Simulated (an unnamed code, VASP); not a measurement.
## Cross-check of ZnMo (Mo-Zn stack, (111) layers) between VASP and the unnamed code

Aim: how closely do two programs agree when they are given the same cell, functional and k mesh? The cell is taken from a series of runs on this material, whose earlier steps may have relaxed, scaled, displaced or heated it; both programs get it as it stands.

Program: the unnamed code. Level of theory: plane waves, with VASP 6.6.1 beside it; PBE. Results are calculated unless marked as measured.

## Step 1: The starting structure

The cell holds 2 atoms: 1 Mo and 1 Zn. Cell: a = 2.641 Å, b = 2.641 Å, c = 28.333 Å, α = 90.0°, β = 90.0°, γ = 120.0°. It derives from ZnMo. Vacuum lies along c.

## Step 2: unnamed code: zone-centre phonons, PBE

The unnamed code runs on its default PAW (the set named soft_2) files.

Second derivatives magnify differences that forces hide, and they need a tight electronic threshold.

Contents of input.yaml:

```yaml
crystal:
  lattice:
    - [2.6411006077, 0.0, 0.0]
    - [-1.3205503039, 2.2872602202, 0.0]
    - [0.0, 0.0, 28.3331198725]
  atoms:
    - { symbol: Mo, position: [0.0, 0.0, 0.1918899658] }
    - { symbol: Zn, position: [0.3333333333, 0.6666666667, 0.2763450912] }
  periodic: [true, true, false]
kpoints:
  mp_grid: { grid: [24, 24, 1] }
hamiltonian:
  xc: pbe
scf:
  occupations: { method: fermi_dirac, width: 0.1 }
output:
  eigenvalues: true
phonons:
  method: dfpt
  qpoints:
    - [0, 0, 0]
    - [0.041666667, 0.0, 0.0]
    - [0.125, 0.0, 0.0]
    - [0.208333333, 0.0, 0.0]
    - [0.291666667, 0.0, 0.0]
    - [0.375, 0.0, 0.0]
    - [0.458333333, 0.0, 0.0]
```

Run with:

```console
$ dft run input.yaml --threads 4 --pin off --max-ram 8192MiB --backend cpu --events-out ev --progress --plain --runs-dir out
```

Numbers of over 12 decimals in the logs are rounded to 6 here.

The program printed:

```text
The run solves and reports these wavevectors of phonons.qpoints, in the list's order, at another value: [0.041666667, 0.0, 0.0] as [0.041667, 0.0, 0.0], [0.208333333, 0.0, 0.0] as [0.208333, 0.0, 0.0], [0.291666667, 0.0, 0.0] as [0.291667, 0.0, 0.0], [0.458333333, 0.0, 0.0] as [0.458333, 0.0, 0.0].
Engine: dft, aarch64-unknown-linux-gnu
Pseudopotentials: kind: paw
Pseudopotential: Mo, paw, valence charge 14, recommended cutoff 420 eV (normal), Mo.paw
Pseudopotential: Zn, paw, valence charge 12, recommended cutoff 420 eV (normal), Zn.paw
Functional definition: PBE
  parameter kappa = 0.804
  parameter beta = 0.066725
  exchange = pbe_x(kappa = kappa, mu = beta*pi^2/3)
  correlation = pbe_c(beta = beta)
Crystal: 2 atoms, lattice volume = 171.157 Å³
Basis set: ecut = 420 eV, 3437 PW (Γ), exchange–correlation on 36×36×384 points (8 copies of the dense FFT grid, shifted against one another)
Bands: 17, of which v1, the nominal top of the filled ones, is band 13 counted from 1 (12 counted from 0)
Symmetry: 6 space group operations
k-points: 61 of 576 (time reversal used)
Non-local potential: Mo, projectors of the file, l = 0: 3, l = 1: 2, l = 2: 2, l = 3: 1
Non-local potential: Zn, projectors of the file, l = 0: 2, l = 1: 2, l = 2: 3, l = 3: 1
PAW form: soft (Blöchl's): semilocal exchange-correlation on the pseudo side does not see the compensation charge
PAW one-centre angular grid: Mo, 590 points (default); XC on 64 Gauss nodes
PAW one-centre angular grid: Zn, 590 points (default); XC on 64 Gauss nodes
Initial density: superposition of atomic densities (neutral atoms: chi_scale 0, normalization atom), corrected by the library's trained network
Initial wavefunctions: pseudopotential atomic-orbital guess
Functional: x = pbe(κ = 0.804, μ = 0.219515), c = pbe(β = 0.066725)
SCF iter   1: F=—  HF=-8273.368738 eV  |F-HF|=—  |Δ(HF+E_count)|=         —  Δρ=3.78e-3  dr2=1.48e-1  ethr=1.77e-3  ⟨swp⟩=14.4  Hψ=10140  notcnv=0
preconditioner: auto → LDOS  [metal: Δε(μ)=0.048 eV  Ē_g=7.886 eV  σ=0.100 eV  W_gap=0.12  n_scr=16 (ndim 8)  ℏωp=12.0 eV  f_vac=0.758  D(μ)=1.61/eV (n_scr^D=10)  β→1.0]
SCF iter   2: F=—  HF=-8273.355897 eV  |F-HF|=—  |Δ(HF+E_count)|=   1.28e-2  Δρ=2.81e-3  dr2=4.98e-2  ethr=5.71e-4  ⟨swp⟩=4.0  Hψ=2886  notcnv=0
SCF iter   3: F=—  HF=-8273.349129 eV  |F-HF|=—  |Δ(HF+E_count)|=   6.77e-3  Δρ=8.96e-4  dr2=5.57e-3  ethr=1.91e-4  ⟨swp⟩=3.3  Hψ=2420  notcnv=0
SCF iter   4: F=—  HF=-8273.348481 eV  |F-HF|=—  |Δ(HF+E_count)|=   6.48e-4  Δρ=4.18e-4  dr2=4.62e-4  ethr=2.14e-5  ⟨swp⟩=3.5  Hψ=2263  notcnv=0
SCF iter   5: F=—  HF=-8273.348405 eV  |F-HF|=—  |Δ(HF+E_count)|=   7.53e-5  Δρ=1.71e-4  dr2=4.66e-5  ethr=1.78e-6  ⟨swp⟩=3.4  Hψ=2302  notcnv=0
SCF iter   6: F=—  HF=-8273.348416 eV  |F-HF|=—  |Δ(HF+E_count)|=   1.03e-5  Δρ=3.00e-5  dr2=2.32e-6  ethr=1.79e-7  ⟨swp⟩=3.2  Hψ=2225  notcnv=0
SCF iter   7: F=—  HF=-8273.348420 eV  |F-HF|=—  |Δ(HF+E_count)|=   4.15e-6  Δρ=9.89e-6  dr2=5.77e-7  ethr=8.92e-9  ⟨swp⟩=3.7  Hψ=2439  notcnv=0
SCF iter   8: F=—  HF=-8273.348420 eV  |F-HF|=—  |Δ(HF+E_count)|=   1.35e-7  Δρ=3.14e-6  dr2=2.60e-8  ethr=2.22e-9  ⟨swp⟩=3.0  Hψ=1873  notcnv=0
SCF iter   9: F=—  HF=-8273.348420 eV  |F-HF|=—  |Δ(HF+E_count)|=   1.21e-7  Δρ=1.28e-6  dr2=2.30e-9  ethr=9.99e-11  ⟨swp⟩=3.7  Hψ=2566  notcnv=0
SCF iter  10: F=—  HF=-8273.348420 eV  |F-HF|=—  |Δ(HF+E_count)|=   7.15e-9  Δρ=2.18e-7  dr2=7.49e-11  ethr=8.86e-12  ⟨swp⟩=3.7  Hψ=2471  notcnv=0
SCF iter  11: F=-8273.348420 eV  HF=-8273.348420 eV  |F-HF|=6.02e-10  |Δ(HF+E_count)|=   1.28e-9  Δρ=6.37e-8  dr2=7.08e-12  ethr=1.00e-12  ⟨swp⟩=14.6  Hψ=9553  notcnv=0
SCF 1 converged in 11 iterations: F = -8273.348420 eV  dr2 = 7.08e-12
  greatest PAW one-centre occupation: 0.998 electrons in one spin orbital (limit 2), on the Mo atom at site 0 (counted from 0), in its partial waves of l = 0
NSCF: frozen V_eff on 61 k-points
WARN: eigensolver did not converge in 2 slots of this pass, the one above among them; of largest residual over every band (k=53): 1 band(s) unlocked (lowest unlocked band 16, counted from 0; max residual 1.60e-4 eV among the unlocked bands, 1.60e-4 eV over every band); of lowest unlocked band (k=52): band 16
NSCF: frozen V_eff on 157 k-points
DFPT response loops at q = (0, 0, 0) (fractional): preconditioner auto → none (partly filled bands, converged f_vac=0.755); β = 0.50; Broyden in place of MSR1
NSCF: frozen V_eff on 1152 k-points
DFPT response loops at q = (0.041667, 0, 0) (fractional): mixed as the last ones told, above
NSCF: frozen V_eff on 1152 k-points
DFPT response loops at q = (0.125, 0, 0) (fractional): mixed as the last ones told, above
NSCF: frozen V_eff on 1152 k-points
DFPT response loops at q = (0.208333, 0, 0) (fractional): mixed as the last ones told, above
NSCF: frozen V_eff on 1152 k-points
DFPT response loops at q = (0.291667, 0, 0) (fractional): mixed as the last ones told, above
NSCF: frozen V_eff on 1152 k-points
DFPT response loops at q = (0.375, 0, 0) (fractional): mixed as the last ones told, above
NSCF: frozen V_eff on 1152 k-points
DFPT response loops at q = (0.458333, 0, 0) (fractional): mixed as the last ones told, above
SCF converged after 11 iterations
Free energy (F): -8273.348420 eV
Harris-Foulkes:  -8273.348420 eV  (|F-HF|=6.02e-10)
Internal energy: -8273.293024 eV  (E = F + TS)
E sigma→0 (E₀):  -8273.320722 eV
Entropy (-TS):   -0.055396 eV (-27.698 meV/atom)
Fermi energy:    -5.082262 eV
--- Per-component energies (eV) ---
  E_band       = -555.774379
  E_kinetic    = 572.131873
  E_local      = -59296.762095  (includes V_loc(G=0)·N_el)
  E_nonlocal   = 755.065406
  E_hartree    = 29114.865187
  E_xc         = -319.878639
  E_vxc        = -279.813878  (∫ρ·V_xc dr)
  E_paw        = -5026.434446  (= ΣΔE_a)
  E_vpaw       = -536.125855  (= ΣTr[D̂ρ^β])
  E_aug_tail   = -0.000321  (compensation charges beyond the density's cutoff)
  E_ewald      = 25927.720012
  E_smearing   = -0.055396  (= −TS)
  E_closure    = -0.000000  (closes the sum)
  Σ components = -8273.348420   (vs F -8273.348420, Δ=0.00e0)
--- Band table (eV; the first three rows and the last of 61) ---
  k-point 0: bands = [... 9 lower, -11.9001, -9.8525, -7.0864, -5.5641, -5.5641, -5.2103, -2.1761, -2.1761]
  k-point 1: bands = [... 9 lower, -11.9023, -9.7745, -7.0370, -5.6356, -5.4935, -5.2415, -2.2129, -2.1999]
  k-point 2: bands = [... 9 lower, -11.9090, -9.5465, -6.8926, -5.8283, -5.3434, -5.2835, -2.2756, -2.2688]
  k-point 60: bands = [... 9 lower, -7.1956, -6.8662, -6.0342, -6.0113, -4.8271, -1.9448, -1.5262, -1.2507]
--- Phonons (Γ-DFPT): 4 representative perturbations + reference (Σ response iterations 19) ---
  ASR residual: 1.682e-3 → 0.000e0 eV/Å²; symmetrization residual: 1.996e-6 eV/Å²
  ASR residual per site (eV/Å²): 1.68e-3 6.72e-5
  Γ frequencies (cm⁻¹): 0.00 0.00 0.00 77.95 77.95 153.14
  non-analytic LO–TO correction: not included (Born effective charges unavailable; polar crystals: no LO–TO splitting at Γ)
--- Phonons (arbitrary-q DFPT): 7 explicit q-points ---
  q = [0, 0, 0] (of the zone-centre solve; hermiticity 1.19e-6, symmetrization 2.16e-11): -0.00 0.00 0.00 77.95 77.95 153.14
  q = [0.041667, 0, 0] (4 solved perturbations in 1752 linear systems a pass and spin channel, the states on 576 of 576 k-point pairs; hermiticity 9.91e-7, symmetrization 1.72e-9): 3.87 7.10 29.49 78.27 83.27 153.34
  q = [0.125, 0, 0] (4 solved perturbations in 1752 linear systems a pass and spin channel, the states on 576 of 576 k-point pairs; hermiticity 4.95e-6, symmetrization 6.33e-9): -13.74 25.01 76.92 81.47 112.34 154.87
  q = [0.208333, 0, 0] (4 solved perturbations in 1752 linear systems a pass and spin channel, the states on 576 of 576 k-point pairs; hermiticity 3.38e-6, symmetrization 4.18e-9): -27.68 49.64 92.08 111.45 151.88 166.61
  q = [0.291667, 0, 0] (4 solved perturbations in 1752 linear systems a pass and spin channel, the states on 576 of 576 k-point pairs; hermiticity 2.64e-6, symmetrization 1.91e-9): -40.45 69.82 105.57 125.27 180.76 219.79
  q = [0.375, 0, 0] (4 solved perturbations in 1752 linear systems a pass and spin channel, the states on 576 of 576 k-point pairs; hermiticity 1.68e-6, symmetrization 1.16e-10): -77.15 81.27 116.37 124.78 200.27 239.26
  q = [0.458333, 0, 0] (4 solved perturbations in 1752 linear systems a pass and spin channel, the states on 576 of 576 k-point pairs; hermiticity 1.58e-6, symmetrization 9.25e-10): -82.39 89.90 122.55 124.14 210.40 249.70
  sum rule: each row above includes the acoustic sum rule's correction from the zone centre's row sums; it moved no ω² by more than (2.18 cm⁻¹)²
```

The job ended after 12 min (4 threads of Arm Neoverse V2, shared host; peak memory 3.2 GiB).

The column dr2 measures how far the density is from self-consistency, as an energy; F and HF (Harris–Foulkes) agree once it is small.

(Continued in part 2 of 2.)

[Lines on the potential files, build, host, timing and source positions are cut from VASP's logs without a mark.]

[Logs are printed without paths, hosts, clocks, repeated set-up lines and the standing remarks that a program may print on its own settings, such as how far it seeks lower states.]

[Hosts, paths, dates, database ids (printed as entryN), source tags and the programs' standing remarks are cut or masked in the printed files.]

[VASP runs that did not converge can be left out without a line of their own.]
